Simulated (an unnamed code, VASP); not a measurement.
# HfTeSe: VASP beside the unnamed code, part 2 of 2

Wanted: the spread between two codes on one cell, functional and k mesh. Of the first pair: The structure shown is the start of the unnamed-code relaxation below; VASP solves that cell, so the two are compared at the walk's first step.

VASP 6.6.1 and the unnamed code.

So far. Step 3 (VASP: single point, PBEsol, start cell, pair 1): The run ends at a pressure of 2.32 GPa, with forces up to 3.3 eV/Å.

### Step 6. VASP: single point, PBEsol, start cell, pair 2

Level of this step: PBEsol; plane waves and PAW (Hf_pv, Se, Te) (VASP).

The same cell, functional, mesh and smearing now go to VASP, with its own data sets.

File INCAR:

```
SYSTEM = HfTeSe
PREC = Accurate
ENCUT = 400
EDIFF = 1E-06
NELM = 120
ISMEAR = 0
SIGMA = 0.1
LREAL = .FALSE.
ALGO = Normal
GGA = PS
NBANDS = 17
LASPH = .TRUE.
LORBIT = 11
LWAVE = .FALSE.
LCHARG = .FALSE.
ISIF = 2
LDIPOL = .TRUE.
IDIPOL = 3
DIPOL = 0.5 0.5 0.332
LVHAR = .TRUE.
GGA_COMPAT = .FALSE.
NELMDL = -8
KPAR = 2
```

File POSCAR:

```
HfTeSe
1.0
    3.7845920000      0.0000000000      0.0000000000
   -1.8922960000      3.2775530000      0.0000000000
    0.0000000000      0.0000000000     30.0000000000
Hf Se Te
1 1 1
Direct
    0.0000000000      0.0000000000      0.3364991000
    0.3333332825      0.6666665650      0.3860202000
    0.6666667175      0.3333334350      0.2741473667
```

File KPOINTS:

```
Automatic mesh
0
Gamma
12 12 1
0 0 0
```

Potentials, in the order of the species: Hf_pv, Se and Te (PBE family, release 64).

Command:

```console
mpirun -np 2 vasp_std
```

Some long numbers in the logs are rounded to 6 decimals here.

What it wrote:

```text
[banner, memory and clock lines left out]
running    2 mpi-ranks, on    1 nodes
[...]
[... a notice as in an earlier step ...]

 LDA part: xc-table for (Slater+PW92), standard interpolation
 POSCAR, INCAR and KPOINTS ok, starting setup
[...]
entering main loop
       N       E                     dE             d eps       ncg     rms          rms(c)
DAV:   1     0.950322237968E+02    0.95032E+02   -0.79954E+03   798   0.736E+02
DAV:   2    -0.114841971201E+02   -0.10652E+03   -0.10348E+03   887   0.149E+02
DAV:   3    -0.219121943138E+02   -0.10428E+02   -0.10358E+02   952   0.475E+01
DAV:   4    -0.221007584620E+02   -0.18856E+00   -0.18832E+00   994   0.754E+00
[...]
DAV:  25    -0.210035741821E+02   -0.28007E-05   -0.61486E-08   688   0.603E-04    0.207E-04
DAV:  26    -0.210035756962E+02   -0.15142E-05   -0.16502E-08   691   0.380E-04    0.149E-04
DAV:  27    -0.210035763233E+02   -0.62701E-06   -0.92085E-09   610   0.235E-04
   1 F= -.21003576E+02 E0= -.21000632E+02  d E =-.588873E-02
```

From OUTCAR (step 6):

```text
  Total       -0.0085643     -0.0085643     -0.1318677      0.0000000      0.0000000      0.0000000
  in kB       -0.0368734     -0.0368734     -0.5677524      0.0000000      0.0000000      0.0000000
  external PRESSURE =      -0.2138331 kB  Pullay stress =       0.0000000 kB

 POSITION                                       TOTAL-FORCE (eV/Angst)
 -----------------------------------------------------------------------------------
      0.00000      0.00000     10.09497        -0.000000      0.000000     -0.011393
      0.00000      2.18504     11.58061         0.000000     -0.000000     -0.025864
      1.89230      1.09252      8.22442        -0.000000     -0.000000      0.037258
 -----------------------------------------------------------------------------------
    total drift:                                0.000000      0.000023      0.000317

  FREE ENERGIE OF THE ION-ELECTRON SYSTEM (eV)
  ---------------------------------------------------
  free  energy   TOTEN  =       -21.0035763233 eV

  energy  without entropy=      -20.9976875935  energy(sigma->0) =      -21.00063196

[... 3 further parts left out ...]
[key lines of the parts left out:]
E-fermi :  -2.7291
```

The run ends at a pressure of -0.02 GPa, with forces up to 0.037 eV/Å.

### Step 7. Differences

What differs besides the data sets and the points named for the pairs above, as far as they apply: the data sets hold 58 valence electrons in the unnamed code (on its PAW soft_1 files) and 22 in VASP; the cutoff is 420 eV in the unnamed code and 400 eV in VASP. Total energies have different zeros and are not compared.

At this near-relaxed geometry the largest component of a force difference is 27 meV/Å. With vacuum in the cell, a pressure given here is an average over mostly empty space and none of the material.

### Step 8. The unnamed code: relaxation, PBEsol

This run makes the geometry at which the two programs are then compared.

The structure compared here is the end of the unnamed-code relaxation.

File input.yaml:

```yaml
crystal:
  lattice:
    - [3.7941398329, 0.0, 0.0]
    - [-1.8970699165, 3.2858214808, 0.0]
    - [0.0, 0.0, 30.0]
  atoms:
    - { symbol: Hf, position: [0.0, 0.0, 0.3364538298] }
    - { symbol: Se, position: [0.3333333333, 0.6666666667, 0.385833031] }
    - { symbol: Te, position: [0.6666666667, 0.3333333333, 0.2743798059] }
  periodic: [true, true, false]
kpoints:
  mp_grid: { grid: [12, 12, 1] }
hamiltonian:
  xc: pbesol
  pseudopotentials: { kind: paw, paw: { folder: soft_1 }, xc_functional: pbe }
scf:
  occupations: { method: methfessel_paxton, width: 0.2 }
output:
  forces: true
  stress: true
  eigenvalues: true
  write_density: true
  write_potential: true
  elf: true
  volumetric_format: npy
relax:
  adjacent_minimum: "off"
  f_tol: 0.001
  max_steps: 60
  cell: { stress_2d_tol: 0.002 }
```

Command:

```console
dft run input.yaml --threads 4 --pin off --max-ram 16384MiB --backend cpu --events-out ev --progress --plain --runs-dir out
```

What it wrote:

```text
[...]
Crystal: 3 atoms, lattice volume = 374.006 Å³
Basis set: ecut = 420 eV, 7301 PW (Γ), exchange–correlation on 54×54×432 points (8 copies of the dense FFT grid, shifted against one another)
Bands: 35, of which v1, the nominal top of the filled ones, is band 29 counted from 1 (28 counted from 0)
Symmetry: 6 space group operations
[...]
k-points: 19 of 144 (time reversal used)
[...]
° read free of the cell's end (the report's vacuum.weakly_bound_levels)
--- Relaxed structure (4 steps of the walk, 4 accepted, 1 SCFs on fresh bases) ---
[...]
cell:  # Å, volume = 373.7212 Å³
    - [3.792695, 2.8856510703070355e-11, 0]
    - [-1.896348, 3.284570, 0]
    - [0, 0, 30.0]
  atoms:
    - { symbol: Hf, position: [0, 0, 0.336463] }
    - { symbol: Se, position: [0.333333, 0.666667, 0.385863] }
    - { symbol: Te, position: [0.666667, 0.333333, 0.274341] }
[key lines of the parts left out:]
SCF converged after 11 iterations
Free energy (F): -27927.725288 eV
Fermi energy:    -4.810329 eV
P = ½ c Tr σ = -0.0016 N/m
```

The job ended after 20 s (4 threads of Intel Xeon 6975P-C (Granite Rapids), shared host; peak memory 0.89 GiB).

### Step 9. VASP: single point, PBEsol, relaxed cell, pair 3

The same cell, functional, mesh and smearing now go to VASP, with its own data sets.

INCAR, as its differences from that of step 6:

```diff
@@ -5,4 +5,4 @@
 NELM = 120
-ISMEAR = 0
-SIGMA = 0.1
+ISMEAR = 1
+SIGMA = 0.2
 LREAL = .FALSE.
```

File POSCAR:

```
HfTeSe
1.0
    3.7926951833      0.0000000000      0.0000000000
   -1.8963475917      3.2845703776      0.0000000000
    0.0000000000      0.0000000000     30.0000000000
Hf Se Te
1 1 1
Direct
    0.0000000000      0.0000000000      0.3364625827
    0.3333333333      0.6666666667      0.3858626261
    0.6666666667      0.3333333333      0.2743414579
```

KPOINTS is that of step 6.

Command:

```console
mpirun -np 2 vasp_std
```

What it wrote:

```text
[... set-up lines as in an earlier step ...]
 entering main loop
       N       E                     dE             d eps       ncg     rms          rms(c)
DAV:   1     0.929423888812E+02    0.92942E+02   -0.80172E+03   806   0.735E+02
DAV:   2    -0.113942828268E+02   -0.10434E+03   -0.10137E+03   837   0.147E+02
DAV:   3    -0.219086589624E+02   -0.10514E+02   -0.10479E+02   936   0.478E+01
DAV:   4    -0.221109365077E+02   -0.20228E+00   -0.20205E+00  1042   0.778E+00
[...]
DAV:  25    -0.210029549362E+02   -0.25668E-05   -0.47375E-08   672   0.513E-04    0.210E-04
DAV:  26    -0.210029567378E+02   -0.18016E-05   -0.31298E-08   645   0.431E-04    0.130E-04
DAV:  27    -0.210029570391E+02   -0.30128E-06   -0.17933E-09   624   0.137E-04
   1 F= -.21002957E+02 E0= -.21001756E+02  d E =-.360357E-02
```

Parts of OUTCAR (step 9):

```text
  Total       -0.0913576     -0.0913576     -0.0845514      0.0000000      0.0000000      0.0000000
  in kB       -0.3916585     -0.3916585     -0.3624798      0.0000000      0.0000000      0.0000000
  external PRESSURE =      -0.3819322 kB  Pullay stress =       0.0000000 kB

 POSITION                                       TOTAL-FORCE (eV/Angst)
 -----------------------------------------------------------------------------------
      0.00000      0.00000     10.09388         0.000000      0.000000      0.014791
     -0.00000      2.18971     11.57588        -0.000000     -0.000000     -0.026440
      1.89635      1.09486      8.23024        -0.000000      0.000000      0.011649
 -----------------------------------------------------------------------------------
    total drift:                                0.000000      0.000000      0.000375

  FREE ENERGIE OF THE ION-ELECTRON SYSTEM (eV)
  ---------------------------------------------------
  free  energy   TOTEN  =       -21.0029570391 eV

  energy  without entropy=      -20.9993534735  energy(sigma->0) =      -21.00175585

[... 1 part as in an earlier step ...]

[... 2 further parts left out ...]
[key lines of the parts left out:]
E-fermi :  -2.7405
```

The run ends at a pressure of -0.04 GPa, with forces up to 0.026 eV/Å.

### Step 10. Comparison

What differs besides the data sets and the points named for the pairs above, as far as they apply: the data sets hold 58 valence electrons in the unnamed code (on its PAW soft_1 files) and 22 in VASP. Total energies have different zeros and are not compared.

At this near-relaxed geometry the largest component of a force difference is 27 meV/Å. With vacuum in the cell, a pressure given here is an average over mostly empty space and none of the material.

### Step 11. What came out

| Item | Value |
| --- | --- |
| r.m.s. force difference (single point, PBEsol, start cell, pair 1) | 0.58 % of the r.m.s. force |
| r.m.s. force difference (single point, PBEsol, start cell, pair 2) | 11 meV/Å |
| r.m.s. force difference (single point, PBEsol, relaxed cell, pair 3) | 11 meV/Å |

What this shows: The r.m.s. force difference is 11 meV/Å (single point, PBEsol, start cell, pair 2), within the 12 meV/Å picked in this series as the mark of a large difference. The data sets hold unlike numbers of valence electrons (58 in the unnamed code and 22 in VASP), so part of the differences comes from the potentials. 3 further runs of this series are not shown here. How closely two codes agree says nothing of how well the functional describes the real material.

[Lines on the potential files, build, host, timing and source positions are cut from VASP's logs without a mark.]

[Logs are printed without paths, hosts, clocks, repeated set-up lines and the standing remarks that a program may print on its own settings, such as how far it seeks lower states.]

[Hosts, paths, dates, database ids (printed as entryN), source tags and the programs' standing remarks are cut or masked in the printed files.]
